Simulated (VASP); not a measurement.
MgO (de600):

```xyz
2
Lattice="0.0000 2.1245 2.1245 2.1245 0.0000 2.1245 2.1245 2.1245 0.0000" Properties=species:S:1:pos:R:3 pbc="T T T"
Mg    0.0000    0.0000    0.0000
O     2.1245    2.1245    2.1245
```

* Program: VASP 6.6.1
* Task: relaxation of cell and atoms
* Functional: LDA
* Potentials or basis: VASP PAW LDA potentials, release 64 (Mg_sv, O)
* Cutoff: 600 eV
* k mesh: 8 × 8 × 8
* Occupations: gaussian, width 0.1 eV
* Spin: no spin polarisation

At the start: pressure -9.4 GPa; volume 9.59 Å³/atom.

Q: How do energy, volume and symmetry change on relaxing?

A: Over 3 steps the energy falls by 18.1 meV/atom and the volume is 9.01 Å³/atom (-6.1 %); space group Fm-3m (No. 225, to 0.05 Å).

Step by step:
| step | energy change (eV) | largest force (eV/Å) | pressure (GPa) | volume (Å³) |
| --- | --- | --- | --- | --- |
| 1 | 0.0000 | 0.0000 | -9.44 | 19.18 |
| 2 | -0.0322 | 0.0000 | 3.59 | 17.65 |
| 3 | -0.0362 | 0.0000 | 0.03 | 18.01 |

Final structure:
```
CELL_PARAMETERS angstrom
0.00000 2.08051 2.08051
2.08051 0.00000 2.08051
2.08051 2.08051 0.00000
ATOMIC_POSITIONS crystal
Mg 0.00000 0.00000 0.00000
O 0.50000 0.50000 0.50000
```

Caveat: the cutoff is under 1.25 times the usual one of these potentials, so pressure, stress and relaxed cells hold a basis-set (Pulay) error.

Refining the calculation:

There is a fault in the input of the VASP run above. ENCUT = 600 eV leaves little margin over the default cutoff (ENMAX) of the Mg_sv potential. An incomplete basis shows most in the stress, where it acts as a false pressure (Pulay stress), and so also in a relaxed cell. The usual choice for stresses is about 1.3 times the largest ENMAX.

The run was repeated with this line in the INCAR, all else as before:

```
ENCUT = 650
```

|  | first run | second run |
| --- | --- | --- |
| relaxed volume per atom (Å³) | 9.01 | 8.99 |

Here the values hardly move, which could only be known by checking.

Both runs used VASP 6.6.1, the later one in a build with local bug fixes that don't change this comparison. The second took 21 s on one core of an Intel Xeon Platinum 8375C, on a shared host.

The calculation was started with:

```sh
cat potpaw_LDA.64/Mg_sv/POTCAR potpaw_LDA.64/O/POTCAR > POTCAR
mpirun -np 1 vasp_std > vasp.out
```
